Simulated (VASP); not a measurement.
# BaO: a GW gap and what it depends on

Aim: test the GW correction to the gap of BaO. The starting structure is a cell with measured lattice constants from the literature and the atomic positions of a computed structure of the Materials Project. Cell and atoms stay as given.

Program: VASP 6.6.1. Level of theory: GW on LDA orbitals, with plane waves and PAW data sets made for GW. Results are calculated unless marked as measured.

## (1) The structure

It takes space group Fm-3m (No. 225, cubic). Conventional cell: a = 5.539 Å, b = 5.539 Å, c = 5.539 Å, α = 90.00°, β = 90.00°, γ = 90.00°. Nearest to Ba lie 6 O at 2.77 Å. O has 6 Ba at 2.77 Å nearest. Farther neighbours and most contacts between anions are not listed.

## (2) G0W0 (response cutoff 100 eV, 4×4×4 mesh)

It reads the orbitals and their derivatives (WAVECAR and WAVEDER) of a run with the empty bands, which follows a ground-state run; neither is shown.

Input file INCAR:

```
SYSTEM = BaO
PREC = Accurate
ENCUT = 440
ISMEAR = 0
SIGMA = 0.01
LREAL = .FALSE.
GGA = CA
NBANDS = 100
ALGO = EVGW0
NELMGW = 1
ENCUTGW = 100
NOMEGA = 40
PRECFOCK = Fast
NBANDSGW = 16
LWAVE = .FALSE.
LCHARG = .FALSE.
```

Input file POSCAR:

```
BaO
1.0
    0.0000000000      2.7695000000      2.7695000000
    2.7695000000      0.0000000000      2.7695000000
    2.7695000000      2.7695000000      0.0000000000
Ba O
1 1
Direct
    0.0000000000      0.0000000000      0.0000000000
    0.5000000000      0.5000000000      0.5000000000
```

Input file KPOINTS:

```
Automatic mesh
0
Gamma
4 4 4
0 0 0
```

PAW data sets: Ba_sv_GW and O_GW (LDA family, release 64).

Command:

```console
> mpirun -np 4 vasp_std
```

What it wrote:

```text
[banner, memory and clock lines left out]
running    4 mpi-ranks, on    1 nodes
 distrk:  each k-point on    4 cores,    1 groups
 distr:  one band on    1 cores,    4 groups

 POSCAR found type information on POSCAR BaO
 POSCAR found :  2 types and       2 ions
|                                                                             |
|           W    W    AA    RRRRR   N    N  II  N    N   GGGG   !!!           |
|           W    W   A  A   R    R  NN   N  II  NN   N  G    G  !!!           |
|           W    W  A    A  R    R  N N  N  II  N N  N  G       !!!           |
|           W WW W  AAAAAA  RRRRR   N  N N  II  N  N N  G  GGG   !            |
|           WW  WW  A    A  R   R   N   NN  II  N   NN  G    G                |
|           W    W  A    A  R    R  N    N  II  N    N   GGGG   !!!           |
|                                                                             |
|     The default for ENCUTGWSOFT is different in this version of VASP.       |
|     please manually set ENCUTGWSOFT =100 in the INCAR file.                 |
|                                                                             |

 LDA part: xc-table for (Slater(with rela. corr.)+CA(PZ))
 , standard interpolation
 found WAVECAR, reading the header
 POSCAR, INCAR and KPOINTS ok, starting setup
 FFT: planning ... GRIDC
 FFT: planning ... GRID_SOFT
 FFT: planning ... GRID
 reading WAVECAR
 the WAVECAR file was read successfully
 initial charge from wavefunction
 available memory per node:     86.71 GB, setting MAXMEM to     88792

 The Fermi energy was updated, please check that it is located mid-gap
 values below the HOMO (VB) or above the LUMO (CB) will cause erroneous energies
 E-fermi :   4.9158

 calculate exact exchange contribution
 the WAVEDER file was read successfully
energies w=
    0.000    0.000    0.840    0.000    1.675    0.000    2.501    0.000
    3.313    0.000    4.110    0.000    4.889    0.000    5.650    0.000
    6.395    0.000    7.125    0.000    7.841    0.000    8.548    0.000
    9.248    0.000    9.946    0.000   10.644    0.000   11.348    0.000
   12.063    0.000   12.793    0.000   13.546    0.000   14.328    0.000
   15.147    0.000   16.011    0.000   16.935    0.000   17.930    0.000
   19.015    0.000   20.209    0.000   21.542    0.000   23.051    0.000
   24.783    0.000   26.804    0.000   29.210    0.000   32.133    0.000
   35.777    0.000   40.461    0.000   46.714    0.000   55.488    0.000
   68.675    0.000   90.651    0.000  134.361    0.000  262.378    0.000
 responsefunction array rank=     116
 LDA part: xc-table for (Slater(with rela. corr.)+CA(PZ))
 , standard interpolation

 min. memory requirement per mpi rank    110.2 MB, per node    440.7 MB

 allocating  10 responsefunctions rank=   116
 shmem allocating  40 responsefunctions rank=   116
 response function shared by NCSHMEM nodes    1
 Doing           10  frequencies on each core in blocks of           40
NQ=   1    0.0000    0.0000    0.0000,
|.........|.........|.........|.........|.........|.........|.........|.........
 performed        119000 updates of chi_q(r,r)
[... 26 lines left out ...]
|.........|.........|.........|.........|.........|.........|.........|.........
 performed       1662000 updates of chi_q(r,r)
 total number of BLAS operations        126.68 Gflops
 resolving degeneracies of screened two electron integrals

 calculate QP shifts <psi_nk| G(iteration)W_0 |psi_nk>: iteration 1
 entering main loop
```

Wall time 26 s (4 MPI ranks of Intel Xeon 6975P-C (Granite Rapids), shared host); peak memory 0.66 GiB; 98 s of CPU time.

Lines that name or quote the potential files are left out of all logs, and their timing lines are given in words.

From OUTCAR (step 2):

```text
ion  position               nearest neighbor table
   1  0.000  0.000  0.000-
   2  0.500  0.500  0.500-

  LATTYP: Found a face centered cubic cell.
 ALAT       =     5.5390000000

 Subroutine GETGRP returns: Found 48 space group operations
 (whereof 48 operations were pure point group operations)

The static configuration has the point symmetry O_h .

 Found      8 irreducible k-points:

   k-points           NKPTS =      8   k-points in BZ     NKDIM =     64   number of bands    NBANDS=    100

   dimension x,y,z NGX =    28 NGY =   28 NGZ =   28
   dimension x,y,z NGXF=    56 NGYF=   56 NGZF=   56

   ENCUT  =  440.0 eV  32.34 Ry    5.69 a.u.   6.70  6.70  6.70*2*pi/ulx,y,z

   NELECT =      16.0000    total number of electrons

  energy-cutoff  :      440.00
  volume of cell :       42.48
      direct lattice vectors                 reciprocal lattice vectors
     0.000000000  2.769500000  2.769500000    -0.180538003  0.180538003  0.180538003
     2.769500000  0.000000000  2.769500000     0.180538003 -0.180538003  0.180538003
     2.769500000  2.769500000  0.000000000     0.180538003  0.180538003 -0.180538003

 k-points in reciprocal lattice and weights: Automatic mesh
   0.00000000  0.00000000  0.00000000       0.016
   0.25000000  0.00000000  0.00000000       0.125
   0.50000000  0.00000000  0.00000000       0.062
   0.25000000  0.25000000  0.00000000       0.094
   0.50000000  0.25000000  0.00000000       0.375
  -0.25000000  0.25000000  0.00000000       0.188
   0.50000000  0.50000000  0.00000000       0.047
  -0.25000000  0.50000000  0.25000000       0.094

 E-fermi :   4.9158

 QP shifts <psi_nk| G(iteration)W_0 |psi_nk>: iteration 1
 for sc-GW calculations column KS-energies equals QP-energies in previous step
 and V_xc(KS)=  KS-energies - (<T + V_ion + V_H > + <T+V_H+V_ion>^1  + <V_x>^1)
 k-point   1 :       0.0000    0.0000    0.0000
  band No.  KS-energies  QP-energies   sigma(KS)   V_xc(KS)     V^pw_x(r,r')   Z            occupation Imag(sigma)
    ...
      5      -6.2039      -7.3787     -16.1486     -14.6227     -19.5006       0.7699       2.0000       0.2825
      6       3.5049       3.0964     -18.7651     -18.1963     -23.1019       0.7183       2.0000       0.2171
      7       3.5049       3.0964     -18.7651     -18.1963     -23.1019       0.7183       2.0000       0.2171
      8       3.5049       3.0964     -18.7651     -18.1963     -23.1019       0.7183       2.0000       0.2171
      9       7.3450       8.3191      -8.6575      -9.8472      -4.9439       0.8188       0.0000      -0.1310
     10       8.6377       9.7574      -8.6693     -10.0533      -4.6312       0.8091       0.0000      -0.1539
     11       8.6377       9.7574      -8.6693     -10.0533      -4.6312       0.8091       0.0000      -0.1539
     12       8.6377       9.7574      -8.6693     -10.0533      -4.6312       0.8091       0.0000      -0.1539
    ...

 k-point   2 :       0.2500    0.0000    0.0000
  band No.  KS-energies  QP-energies   sigma(KS)   V_xc(KS)     V^pw_x(r,r')   Z            occupation Imag(sigma)
    ...
      5      -6.2671      -7.4485     -16.0824     -14.5475     -19.4069       0.7697       2.0000       0.2715
      6       2.5753       2.0759     -16.7061     -16.0134     -20.6890       0.7210       2.0000       0.2398
      7       2.9337       2.4574     -17.9246     -17.2602     -22.2364       0.7169       2.0000       0.2385
      8       2.9337       2.4574     -17.9246     -17.2602     -22.2364       0.7169       2.0000       0.2385
      9       8.2403       9.3945      -9.7015     -11.1503      -5.9836       0.7967       0.0000      -0.1502
     10       9.5520      10.6536      -9.5613     -10.9407      -5.6997       0.7986       0.0000      -0.1663
     11       9.6341      10.8929      -9.0957     -10.6695      -4.9094       0.7998       0.0000      -0.1787
     12       9.6341      10.8929      -9.0957     -10.6695      -4.9094       0.7998       0.0000      -0.1787
    ...

 k-point   3 :       0.5000    0.0000    0.0000
  band No.  KS-energies  QP-energies   sigma(KS)   V_xc(KS)     V^pw_x(r,r')   Z            occupation Imag(sigma)
    ...
      5      -6.3277      -7.5170     -16.0226     -14.4774     -19.3197       0.7696       2.0000       0.2617
      6       1.9142       1.3466     -15.7044     -14.9190     -19.6476       0.7227       2.0000       0.2758
      7       2.4641       1.9383     -17.4004     -16.6627     -21.7700       0.7127       2.0000       0.2680
      8       2.4641       1.9383     -17.4004     -16.6627     -21.7700       0.7127       2.0000       0.2680
      9       8.8333      10.0527     -11.9001     -13.4741      -8.5312       0.7747       0.0000      -0.1621
     10      11.1534      12.9002      -7.9673     -10.1510      -3.2210       0.7999       0.0000      -0.2379
     11      11.1577      12.5216     -10.6127     -12.3535      -6.3745       0.7835       0.0000      -0.2344
     12      11.1577      12.5216     -10.6127     -12.3535      -6.3745       0.7835       0.0000      -0.2344
    ...

 k-point   4 :       0.2500    0.2500    0.0000
  band No.  KS-energies  QP-energies   sigma(KS)   V_xc(KS)     V^pw_x(r,r')   Z            occupation Imag(sigma)
    ...
      5      -6.4813      -7.7022     -16.3313     -14.7332     -19.9475       0.7640       2.0000       0.3129
      6       2.5770       2.0633     -17.4602     -16.7405     -21.7686       0.7139       2.0000       0.2562
      7       3.5458       3.1268     -18.6667     -18.0862     -22.9214       0.7218       2.0000       0.2124
      8       3.5458       3.1268     -18.6667     -18.0862     -22.9214       0.7218       2.0000       0.2124
      9       6.8232       7.7925      -8.0554      -9.2448      -4.2073       0.8149       0.0000      -0.1366
     10       9.0549      10.1339      -9.1099     -10.4458      -5.1837       0.8077       0.0000      -0.1524
     11      10.7251      12.1629      -9.4377     -11.2511      -5.0440       0.7928       0.0000      -0.2110
     12      10.7251      12.1629      -9.4377     -11.2511      -5.0440       0.7928       0.0000      -0.2110
    ...

[... 4 further parts left out ...]
```

G0W0 (response cutoff 100 eV, 4×4×4 mesh): the quasiparticle gap on this mesh is 3.170 eV, +1.287 eV from the LDA gap on the same points, with 100 bands.

## (3) G0W0 (response cutoff 160 eV, 4×4×4 mesh)

It reads the orbitals and their derivatives (WAVECAR and WAVEDER) of a run with the empty bands, which follows a ground-state run; neither is shown.

INCAR, as its differences from that of step 2:

```diff
@@ -7,6 +7,6 @@
 GGA = CA
-NBANDS = 100
+NBANDS = 196
 ALGO = EVGW0
 NELMGW = 1
-ENCUTGW = 100
+ENCUTGW = 160
 NOMEGA = 40
```

POSCAR is that of step 2.

KPOINTS is that of step 2.

Command:

```console
> mpirun -np 4 vasp_std
```

What it wrote:

```text
[banner, memory and clock lines left out]
running    4 mpi-ranks, on    1 nodes
[...]
|                                                                             |
|           W    W    AA    RRRRR   N    N  II  N    N   GGGG   !!!           |
|           W    W   A  A   R    R  NN   N  II  NN   N  G    G  !!!           |
|           W    W  A    A  R    R  N N  N  II  N N  N  G       !!!           |
|           W WW W  AAAAAA  RRRRR   N  N N  II  N  N N  G  GGG   !            |
|           WW  WW  A    A  R   R   N   NN  II  N   NN  G    G                |
|           W    W  A    A  R    R  N    N  II  N    N   GGGG   !!!           |
|                                                                             |
|     The default for ENCUTGWSOFT is different in this version of VASP.       |
|     please manually set ENCUTGWSOFT =160 in the INCAR file.                 |
|                                                                             |

 LDA part: xc-table for (Slater(with rela. corr.)+CA(PZ))
[...]
total number of BLAS operations        295.38 Gflops
NQ=   4    0.2500    0.2500    0.0000,
|.........|.........|.........|.........|.........|.........|.........|.........
[... 10 lines left out ...]
NQ=   7    0.5000    0.5000    0.0000,
|.........|.........|.........|.........|.........|.........|.........|.........
 performed       2893000 updates of chi_q(r,r)
 total number of BLAS operations        852.72 Gflops
NQ=   8   -0.2500    0.5000    0.2500,
|.........|.........|.........|.........|.........|.........|.........|.........
 performed       3323000 updates of chi_q(r,r)
 total number of BLAS operations        990.59 Gflops
 resolving degeneracies of screened two electron integrals

 calculate QP shifts <psi_nk| G(iteration)W_0 |psi_nk>: iteration 1
 entering main loop
[key lines of the parts left out:]
E-fermi :   4.9158
```

Wall time 37 s (4 MPI ranks); peak memory 0.87 GiB.

Parts of OUTCAR (step 3):

```text
 QP shifts <psi_nk| G(iteration)W_0 |psi_nk>: iteration 1
 for sc-GW calculations column KS-energies equals QP-energies in previous step
 and V_xc(KS)=  KS-energies - (<T + V_ion + V_H > + <T+V_H+V_ion>^1  + <V_x>^1)
 k-point   1 :       0.0000    0.0000    0.0000
  band No.  KS-energies  QP-energies   sigma(KS)   V_xc(KS)     V^pw_x(r,r')   Z            occupation Imag(sigma)
    ...
      5      -6.2039      -7.6467     -16.5012     -14.6227     -19.5006       0.7680       2.0000       0.2828
      6       3.5049       2.9089     -19.0308     -18.1963     -23.1019       0.7143       2.0000       0.2406
      7       3.5049       2.9089     -19.0308     -18.1963     -23.1019       0.7143       2.0000       0.2406
      8       3.5049       2.9089     -19.0308     -18.1963     -23.1019       0.7143       2.0000       0.2406
      9       7.3450       8.2709      -8.7159      -9.8472      -4.9439       0.8184       0.0000      -0.1228
     10       8.6377       9.6245      -8.8331     -10.0533      -4.6312       0.8087       0.0000      -0.1497
     11       8.6377       9.6245      -8.8331     -10.0533      -4.6312       0.8087       0.0000      -0.1497
     12       8.6377       9.6245      -8.8331     -10.0533      -4.6312       0.8087       0.0000      -0.1497
    ...

[... 1 part as in an earlier step ...]

[... 2 further parts left out ...]
[key lines of the parts left out:]
E-fermi :   4.9158
```

G0W0 (response cutoff 160 eV, 4×4×4 mesh): the quasiparticle gap on this mesh is 3.288 eV, +1.405 eV from the LDA gap on the same points, with 196 bands.

## (4) G0W0 (response cutoff 240 eV, 4×4×4 mesh)

It reads the orbitals and their derivatives (WAVECAR and WAVEDER) of a run with the empty bands, which follows a ground-state run; neither is shown.

INCAR, as its differences from that of step 3:

```diff
@@ -7,6 +7,6 @@
 GGA = CA
-NBANDS = 196
+NBANDS = 360
 ALGO = EVGW0
 NELMGW = 1
-ENCUTGW = 160
+ENCUTGW = 240
 NOMEGA = 40
```

POSCAR is that of step 3.

KPOINTS is that of step 3.

Command:

```console
> mpirun -np 4 vasp_std
```

What it wrote:

```text
[banner, memory and clock lines left out]
running    4 mpi-ranks, on    1 nodes
[...]
|                                                                             |
|           W    W    AA    RRRRR   N    N  II  N    N   GGGG   !!!           |
|           W    W   A  A   R    R  NN   N  II  NN   N  G    G  !!!           |
|           W    W  A    A  R    R  N N  N  II  N N  N  G       !!!           |
|           W WW W  AAAAAA  RRRRR   N  N N  II  N  N N  G  GGG   !            |
|           WW  WW  A    A  R   R   N   NN  II  N   NN  G    G                |
|           W    W  A    A  R    R  N    N  II  N    N   GGGG   !!!           |
|                                                                             |
|     The default for ENCUTGWSOFT is different in this version of VASP.       |
|     please manually set ENCUTGWSOFT =240 in the INCAR file.                 |
|                                                                             |

 LDA part: xc-table for (Slater(with rela. corr.)+CA(PZ))
[...]
total number of BLAS operations       2010.49 Gflops
NQ=   4    0.2500    0.2500    0.0000,
|.........|.........|.........|.........|.........|.........|.........|.........
 performed       2764000 updates of chi_q(r,r)
 total number of BLAS operations       2785.86 Gflops
NQ=   5    0.5000    0.2500    0.0000,
|.........|.........|.........|.........|.........|.........|.........|.........
 performed       3815000 updates of chi_q(r,r)
 total number of BLAS operations       3888.35 Gflops
NQ=   6   -0.2500    0.2500    0.0000,
|.........|.........|.........|.........|.........|.........|.........|.........
 performed       4751000 updates of chi_q(r,r)
 total number of BLAS operations       4875.51 Gflops
NQ=   7    0.5000    0.5000    0.0000,
|.........|.........|.........|.........|.........|.........|.........|.........
 performed       5364000 updates of chi_q(r,r)
 total number of BLAS operations       5449.93 Gflops
NQ=   8   -0.2500    0.5000    0.2500,
|.........|.........|.........|.........|.........|.........|.........|.........
 performed       6162000 updates of chi_q(r,r)
 total number of BLAS operations       6277.52 Gflops
 resolving degeneracies of screened two electron integrals

 calculate QP shifts <psi_nk| G(iteration)W_0 |psi_nk>: iteration 1
 entering main loop
[key lines of the parts left out:]
E-fermi :   4.9158
```

It took 2 min on 4 MPI ranks; peak memory 1.4 GiB.

Parts of OUTCAR (step 4):

```text
 QP shifts <psi_nk| G(iteration)W_0 |psi_nk>: iteration 1
 for sc-GW calculations column KS-energies equals QP-energies in previous step
 and V_xc(KS)=  KS-energies - (<T + V_ion + V_H > + <T+V_H+V_ion>^1  + <V_x>^1)
 k-point   1 :       0.0000    0.0000    0.0000
  band No.  KS-energies  QP-energies   sigma(KS)   V_xc(KS)     V^pw_x(r,r')   Z            occupation Imag(sigma)
    ...
      5      -6.2039      -7.8029     -16.7039     -14.6227     -19.5006       0.7682       2.0000       0.1857
      6       3.5049       2.7627     -19.2397     -18.1963     -23.1019       0.7114       2.0000       0.1678
      7       3.5049       2.7627     -19.2397     -18.1963     -23.1019       0.7114       2.0000       0.1678
      8       3.5049       2.7627     -19.2397     -18.1963     -23.1019       0.7114       2.0000       0.1678
      9       7.3450       8.2228      -8.7740      -9.8472      -4.9439       0.8179       0.0000      -0.1631
     10       8.6377       9.5643      -8.9073     -10.0533      -4.6312       0.8086       0.0000      -0.1885
     11       8.6377       9.5643      -8.9073     -10.0533      -4.6312       0.8086       0.0000      -0.1885
     12       8.6377       9.5643      -8.9073     -10.0533      -4.6312       0.8086       0.0000      -0.1885
    ...

[... 1 part as in an earlier step ...]

[... 2 further parts left out ...]
[key lines of the parts left out:]
E-fermi :   4.9158
```

G0W0 (response cutoff 240 eV, 4×4×4 mesh): the quasiparticle gap on this mesh is 3.409 eV, +1.526 eV from the LDA gap on the same points, with 360 bands.

## Rerun on a finer frequency grid

The frequency grid of the run of step 2 drew no warning, which doesn't mean that it is fine enough. The input set NOMEGA = 40 and nothing else about the grid, which reaches 262 eV with a spacing of 0.70 eV near 10 eV. Unless CSHIFT is set, fewer frequencies also mean a wider broadening of the response, and a wide broadening shifts the quasiparticle levels.

The cure is more frequencies, with the end of the grid's dense part (OMEGAMAX) set by hand. CSHIFT is fixed as well, or the broadening would change with every grid. After a fresh ground state and empty bands, the GW step runs with these changes:

```diff
-NOMEGA = 40
+NOMEGA = 384
+MAXMEM = 1400
+OMEGAMAX = 30
+CSHIFT = 0.2
```

MAXMEM only caps each rank's memory. Started by `mpirun -np 5 vasp_std`, it gives these band edges in OUTCAR:

```text
 k-point   7 :       0.5000    0.5000    0.0000
  band No.  KS-energies  QP-energies   sigma(KS)   V_xc(KS)     V^pw_x(r,r')   Z            occupation Imag(sigma)
    ...
      8       3.9744       3.6085     -18.9771     -18.4789     -23.1263       0.7345       2.0000       0.0540
      9       5.8572       6.7222      -7.9586      -9.0148      -4.2453       0.8190       0.0000      -0.0371
```

The series that tests it:

| run | NOMEGA | OMEGAMAX (eV) | CSHIFT (eV) | spacing near 10 eV (eV) | gap (eV) | wall time |
| --- | --- | --- | --- | --- | --- | --- |
| first run | 40 | default | default | 0.70 | 3.170 | 26 s |
| the same again | 40 | default | default | 0.70 | 3.170 | 24 s |
| test | 192 | 30 | 0.4 | 0.30 | 3.132 | 29 s |
| test | 192 | 30 | 0.2 | 0.30 | 3.114 | 29 s |
| rerun | 384 | 30 | 0.2 | 0.15 | 3.114 | 34 s |

Doubling the grid from 192 to 384 points moves the gap by under 1 meV. Halving the broadening from 0.4 to 0.2 eV moves it by 18 meV. So the frequency integration is now good to about 0.02 eV. The first run was on 4 MPI ranks of Intel Xeon 6975P-C (Granite Rapids), shared host. The new runs used another build of VASP 6.6.1, on 5 MPI ranks of AMD EPYC (Zen 3) in a virtual machine, shared host.

Each of these GW runs was repeated in this way:

| run | first gap (eV) | rerun (eV) | change (eV) | NOMEGA | last doubling (eV) | wall time, on various hosts |
| --- | --- | --- | --- | --- | --- | --- |
| G0W0 on LDA, 100 bands, ENCUTGW 100 eV (step 2) | 3.170 | 3.114 | -0.056 | 40 → 384 | 0.000 | 26 s (4 ranks) → 34 s (5 ranks) |
| G0W0 on LDA, 196 bands, ENCUTGW 160 eV (step 3) | 3.288 | 3.237 | -0.051 | 40 → 384 | -0.001 | 37 s (4 ranks) → 91 s (7 ranks) |
| G0W0 on LDA, 360 bands, ENCUTGW 240 eV (step 4) | 3.409 | 3.355 | -0.054 | 40 → 384 | +0.002 | 2 min (4 ranks) → 3.2 min (8 ranks) |

The coarse grids put every gap too high, by 0.05 to 0.06 eV. The reruns' values replace them. Differences between these gaps change by up to 0.006 eV. Anything else that rests on VASP's first quasiparticle levels still carries the first grid's error. The reruns keep the bands, response cutoff and k mesh of the first, so they say nothing about convergence in those.

(Continued in part 2 of 2.)

[Lines on the potential files, build, host, timing and source positions are cut from VASP's logs without a mark.]

[Logs are printed without paths, hosts, clocks, repeated set-up lines and the standing remarks that a program may print on its own settings, such as how far it seeks lower states.]

[Hosts, paths, dates, database ids (printed as entryN), source tags and the programs' standing remarks are cut or masked in the printed files.]
